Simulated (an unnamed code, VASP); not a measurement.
# Cross-check of SnTe2 between VASP and the unnamed code, part 2 of 2

One calculation is typed for both programs; each brings its own data sets. How far apart do they land? The cell is taken from a series of runs on this material, whose earlier steps may have relaxed, scaled, displaced or heated it; both programs get it as it stands.

VASP 6.6.1 and the unnamed code.

So far: The starting structure; VASP: zone-centre phonons, PBE.

## (3) the unnamed code: zone-centre phonons, PBE

Level of this step: the unnamed code beside VASP: Kohn-Sham DFT, plane waves, PBE (unnamed code).

The unnamed code runs on its PAW soft_1 files.

The same cell, functional, mesh and smearing now go to the unnamed code, which takes its cutoff from its data sets.

Contents of input.yaml:

```yaml
crystal:
  lattice:
    - [3.9542697447, 0.0, 0.0]
    - [-1.9771348723, 3.4244980523, 0.0]
    - [0.0, 0.0, 32.41096548]
  atoms:
    - { symbol: Sn, position: [0.3333333333, 0.6666666667, 0.3085375537] }
    - { symbol: Te, position: [0.6666666667, 0.3333333333, 0.3714749635] }
    - { symbol: Te, position: [0.6666666667, 0.3333333333, 0.2456001439] }
  periodic: [true, true, false]
kpoints:
  mp_grid: { grid: [12, 12, 1] }
hamiltonian:
  xc: pbe
  pseudopotentials: { kind: paw, paw: { folder: soft_1 } }
scf:
  occupations: { method: methfessel_paxton, width: 0.2 }
output:
  eigenvalues: true
phonons:
  method: dfpt
```

On the command line:

```bash
> dft run input.yaml --threads 4 --pin off --max-ram 16384MiB --backend cpu --events-out ev --progress --plain --runs-dir out
```

Numbers of over 12 decimals in the logs are rounded to 6 here.

The log of the run:

```text
Warning: crystal.symmetry: narrowed to the stabiliser of the run's FFT grids — unitary ops 12 → 6. A phonons.method: dfpt run fills in the rows of the dynamical matrix that it does not solve by its symmetry operations, which is exact only for operations that map its FFT grids onto themselves: filled in by any other, the frequencies could depend on the order in which like atoms are typed, or, by more than the grids' own error, on where the crystal sits among the grids' points. Excluded: 6 operations. The run can therefore solve more perturbations, solve them on more k-points, or both, and cost more. [rest of the remark cut]
Engine: dft, aarch64-unknown-linux-gnu
Pseudopotentials: kind: paw
Pseudopotential: Sn, paw, valence charge 14, recommended cutoff 420 eV (normal), soft_1/Sn.paw
Pseudopotential: Te, paw, valence charge 16, recommended cutoff 420 eV (normal), soft_1/Te.paw
Functional definition: PBE
  parameter kappa = 0.804
  parameter beta = 0.066725
  exchange = pbe_x(kappa = kappa, mu = beta*pi^2/3)
  correlation = pbe_c(beta = beta)
Crystal: 3 atoms, lattice volume = 438.889 Å³
Basis set: ecut = 420 eV, 8713 PW (Γ), exchange–correlation on 54×54×450 points (8 copies of the dense FFT grid, shifted against one another)
Bands: 28, of which v1, the nominal top of the filled ones, is band 23 counted from 1 (22 counted from 0)
Symmetry: 12 space group operations
k-points: 43 of 144 (irreducible under 2 space group operations, time reversal used)
Non-local potential: Sn, projectors of the file, l = 0: 2, l = 1: 2, l = 2: 2, l = 3: 1
Non-local potential: Te, projectors of the file, l = 0: 2, l = 1: 2, l = 2: 2, l = 3: 1
PAW form: soft (Blöchl's): semilocal exchange-correlation on the pseudo side does not see the compensation charge
PAW one-centre angular grid: Sn, 590 points (default); XC on 64 Gauss nodes
PAW one-centre angular grid: Te, 590 points (default); XC on 64 Gauss nodes
Initial density: superposition of atomic densities (neutral atoms: chi_scale 0, normalization atom)
Initial wavefunctions: pseudopotential atomic-orbital guess
Functional: x = pbe(κ = 0.804, μ = 0.219515), c = pbe(β = 0.066725)
iter 1 solved again at ethr=6.57e-4 eV; its pass at ethr=3.10e-3 eV (dr2=3.02e-1 eV) is discarded
SCF iter   1: F=—  HF=-19984.100165 eV  |F-HF|=—  |Δ(HF+E_count)|=         —  Δρ=6.93e-3  dr2=3.01e-1  ethr=6.57e-4  ⟨swp⟩=1.9  Hψ=9929  notcnv=0
preconditioner: auto → LDOS  [metal: Δε(μ)=0.034 eV  Ē_g=8.011 eV  σ=0.200 eV  W_gap=0.15  n_scr=36 (ndim 8)  ℏωp=7.1 eV  f_vac=0.742  D(μ)=3.60/eV (n_scr^D=12)  β→1.0]
SCF iter   2: F=—  HF=-19984.035293 eV  |F-HF|=—  |Δ(HF+E_count)|=   6.49e-2  S|Δr|=    0.00e0  Δρ=2.61e-3  dr2=5.24e-2  ethr=6.54e-4  ⟨swp⟩=3.9  Hψ=2443  notcnv=0
SCF iter   3: F=—  HF=-19984.039184 eV  |F-HF|=—  |Δ(HF+E_count)|=   3.89e-3  S|Δr|=    0.00e0  Δρ=1.27e-3  dr2=1.25e-2  ethr=1.14e-4  ⟨swp⟩=3.0  Hψ=2657  notcnv=0
SCF iter   4: F=—  HF=-19984.034732 eV  |F-HF|=—  |Δ(HF+E_count)|=   4.45e-3  S|Δr|=    0.00e0  Δρ=4.80e-4  dr2=1.93e-3  ethr=2.72e-5  ⟨swp⟩=3.0  Hψ=2561  notcnv=0  defer=3
SCF iter   5: F=—  HF=-19984.034352 eV  |F-HF|=—  |Δ(HF+E_count)|=   3.79e-4  S|Δr|=    0.00e0  Δρ=1.02e-4  dr2=6.45e-5  ethr=4.20e-6  ⟨swp⟩=3.7  Hψ=2700  notcnv=0  defer=3
SCF iter   6: F=—  HF=-19984.034360 eV  |F-HF|=—  |Δ(HF+E_count)|=   7.63e-6  S|Δr|=    0.00e0  Δρ=2.88e-5  dr2=9.98e-6  ethr=1.40e-7  ⟨swp⟩=2.0  Hψ=1813  notcnv=0  defer=4
SCF iter   7: F=—  HF=-19984.034358 eV  |F-HF|=—  |Δ(HF+E_count)|=   1.52e-6  S|Δr|=    0.00e0  Δρ=6.96e-6  dr2=2.24e-7  ethr=2.17e-8  ⟨swp⟩=2.5  Hψ=1873  notcnv=0  defer=4
SCF iter   8: F=—  HF=-19984.034350 eV  |F-HF|=—  |Δ(HF+E_count)|=   8.17e-6  S|Δr|=    0.00e0  Δρ=1.60e-6  dr2=1.95e-8  ethr=4.87e-10  ⟨swp⟩=3.7  Hψ=2972  notcnv=0  defer=4
SCF iter   9: F=—  HF=-19984.034350 eV  |F-HF|=—  |Δ(HF+E_count)|=   3.02e-8  S|Δr|=    0.00e0  Δρ=3.66e-7  dr2=7.93e-10  ethr=4.25e-11  ⟨swp⟩=3.4  Hψ=2501  notcnv=0  defer=4
SCF iter  10: F=—  HF=-19984.034350 eV  |F-HF|=—  |Δ(HF+E_count)|=   2.69e-9  S|Δr|=    0.00e0  Δρ=8.47e-8  dr2=5.55e-11  ethr=1.72e-12  ⟨swp⟩=3.4  Hψ=2005  notcnv=0  defer=4
SCF iter  11: F=-19984.034350 eV  HF=-19984.034350 eV  |F-HF|=7.28e-12  |Δ(HF+E_count)|=   1.01e-9  S|Δr|=    0.00e0  Δρ=1.15e-8  dr2=8.00e-13  ethr=1.00e-12  ⟨swp⟩=15.6  Hψ=8947  notcnv=0
SCF 1 converged in 11 iterations: F = -19984.034350 eV  dr2 = 8.00e-13
  greatest PAW one-centre occupation: 0.998 electrons in one spin orbital (limit 2), on the Te atom at site 2 (counted from 0), in its partial waves of l = 2
DFPT response loops at Γ: preconditioner auto → none (partly filled bands, converged f_vac=0.745); β = 0.50; Broyden in place of MSR1
SCF converged after 11 iterations
Stability not checked: this state was not tested for a lower state beside it, because cold or Methfessel-Paxton smearing, or corrected tetrahedra, fill the levels in a way that the test cannot read (fill_not_monotonic; see scf.lower_state_search)
Free energy (F): -19984.034350 eV
Harris-Foulkes:  -19984.034350 eV  (|F-HF|=7.28e-12)
Internal energy: -19984.026057 eV  (E = F + TS)
E sigma→0 (E₀):  -19984.032277 eV
Entropy (-TS):   -0.008294 eV (-2.765 meV/atom)
Fermi energy:    -5.266782 eV
--- Per-component energies (eV) ---
  E_band       = -1254.316447
  E_kinetic    = 508.789743
  E_local      = -90046.804929  (includes V_loc(G=0)·N_el)
  E_nonlocal   = 275.359042
  E_hartree    = 44700.870774
  E_xc         = -368.824485
  E_vxc        = -281.279351  (∫ρ·V_xc dr)
  E_paw        = -13709.971691  (= ΣΔE_a)
  E_vpaw       = -1112.123079  (= ΣTr[D̂ρ^β])
  E_aug_tail   = 0.000465  (compensation charges beyond the density's cutoff)
  E_ewald      = 38656.555024
  E_smearing   = -0.008294  (= −TS)
  E_closure    = -0.000000  (closes the sum)
  Σ components = -19984.034350   (vs F -19984.034350, Δ=0.00e0)
--- Band table (eV; the first three rows and the last of 43) ---
  k-point 0: bands = [... 19 lower, -5.0930, -5.0930, -4.5315, -4.4567, -4.4567, -1.5715 (-1.5715°), -1.5715 (-1.5715°), -1.4511, ... 1 higher]
  k-point 1: bands = [... 19 lower, -5.8821, -5.2504, -4.9587, -4.5392, -4.1082, -1.8689 (-1.8689°), -1.4482 (-1.4482°), -1.1230, ... 1 higher]
  k-point 2: bands = [... 19 lower, -6.9850, -5.9072, -5.6155, -4.7488, -4.0483, -2.3162, -1.2352 (-1.2351°), -0.7598, ... 1 higher]
  k-point 42: bands = [... 19 lower, -8.3652, -8.2080, -6.7698, -5.8266, -5.0959, -3.1516, -1.0307, -0.9921, ... 1 higher]
  ° read free of the cell's end (the report's vacuum.weakly_bound_levels)
--- Phonons (Γ-DFPT): 6 representative perturbations + reference, on 43 of 144 k-points (Σ response iterations 24) ---
  ASR residual: 1.492e-4 → 0.000e0 eV/Å²; symmetrization residual: 8.318e-5 eV/Å²
  The last average, over the group as it would stand without the narrowing to the FFT grids, took up to 5.782e-6 eV/Å² of the zone centre's force constants
  ASR residual per site (eV/Å²): 1.49e-4 5.48e-5 6.59e-5
  Γ frequencies (cm⁻¹): 0.00 0.00 0.00 27.52 27.52 76.37 87.13 87.13 97.76
  non-analytic LO–TO correction: not included (Born effective charges unavailable; polar crystals: no LO–TO splitting at Γ)
```

It took 1.9 min on 4 threads of Arm Neoverse V1, shared host; peak memory 2 GiB.

## (4) Side by side

Known differences besides the potentials themselves: the unnamed code cuts the interaction across the vacuum, VASP repeats the sheet with a dipole correction (LDIPOL); the data sets hold 46 valence electrons in the unnamed code (on its PAW soft_1 files) and 26 in VASP; the cutoff is 420 eV in the unnamed code and 500 eV in VASP. Total energies have different zeros and are not compared.

Both answers:

```csv
quantity,unnamed code,VASP,difference
frequency 1 of the sorted lists (cm⁻¹),0.0,-61.9,+61.9
```

That frequency is where the two lists differ most. Here are all the zone-centre modes by rising frequency (cm⁻¹; imaginary ones negative). Three are rigid translations and should lie at zero:

```csv
program,modes
unnamed code,"0.0, 0.0, 0.0, 27.5, 27.5, 76.4, 87.1, 87.1, 97.8"
VASP,"-61.9, -0.2, -0.2, 29.3, 29.3, 76.4, 87.5, 87.5, 90.6"
```

Not compared: the zone-centre modes one by one (VASP has an acoustic mode far from zero). Where the cell holds vacuum, a pressure given here is an average over it and none of the material.

## (5) What came out

```yaml
difference_in_frequency_1_of_the_sorted_lists_zone_centre_phonons_pbe: 62 cm⁻¹
```

In words: The difference in frequency 1 of the sorted lists is 62 cm⁻¹ (zone-centre phonons, PBE). The data sets hold unlike numbers of valence electrons (46 in the unnamed code and 26 in VASP), so part of the differences may come from the potentials. What causes the difference of the zone-centre phonons, PBE pair stays open here. How closely two codes agree says nothing of how well the functional describes the real material.

## Going back: the dipole correction in a response run

This part doesn't show the input or log of the run discussed here.

The input of VASP's phonon run of SnTe2 at PBE combines linear response (IBRION = 8) with the dipole correction (LDIPOL). VASP doesn't warn of that, but in this version the combination can spoil the modes that move atoms along the normal. The modes show it: a free slab can be moved in any direction at no cost, so three of them must be zero, yet only two lie within 10 cm⁻¹ of zero.

The rerun leaves the dipole correction out. Changes to INCAR:

```diff
-LDIPOL = .TRUE.
-IDIPOL = 3
-DIPOL = 0.5 0.5 0.309
-LVHAR = .TRUE.
```

VASP rounds the bands to 24 for these ranks. Before and after:

| run | LDIPOL |
| --- | --- |
| first run | on |
| rerun | off |
| finite displacements | on |

The modes in cm⁻¹, with imaginary ones negative and each column sorted, so that a row need not be the same vibration throughout:

| no. | first run | rerun | finite displacements | unnamed code, unchanged |
| --- | --- | --- | --- | --- |
| 1 | -61.9 | -0.2 | -0.2 | 0.0 |
| 2 | -0.2 | -0.2 | -0.1 | 0.0 |
| 3 | -0.2 | -0.1 | -0.1 | 0.0 |
| 4 | 29.3 | 29.3 | 27.3 | 27.5 |
| 5 | 29.3 | 29.3 | 27.3 | 27.5 |
| 6 | 76.4 | 76.4 | 76.5 | 76.4 |
| 7 | 87.5 | 87.5 | 87.4 | 87.1 |
| 8 | 87.5 | 87.5 | 87.4 | 87.1 |
| 9 | 90.6 | 98.4 | 98.6 | 97.8 |

Finite displacements (IBRION = 6) are an independent check, and do work with the dipole correction. Row by row, the rerun and that check differ by at most 2.1 cm⁻¹. Differences are taken before rounding. The first run was on 2 MPI ranks of AMD EPYC 7R43 (Zen 3), shared host. The new runs used another build of VASP 6.6.1, on 16 MPI ranks of AMD EPYC (Zen 3) in a virtual machine, shared host.

Row by row, the first run and the rerun differ most at no. 1 (-61.9 against -0.2 cm⁻¹) and no. 9 (90.6 against 98.4 cm⁻¹). Row by row, the rerun and the unnamed code differ by at most 1.9 cm⁻¹. These values supersede the first ones. Other numbers and conclusions above still rest on the first settings, and may be off too.

[Lines on the potential files, build, host, timing and source positions are cut from VASP's logs without a mark.]

[Logs are printed without paths, hosts, clocks, repeated set-up lines and the standing remarks that a program may print on its own settings, such as how far it seeks lower states.]

[Hosts, paths, dates, database ids (printed as entryN), source tags and the programs' standing remarks are cut or masked in the printed files.]

[VASP runs that did not converge can be left out without a line of their own.]
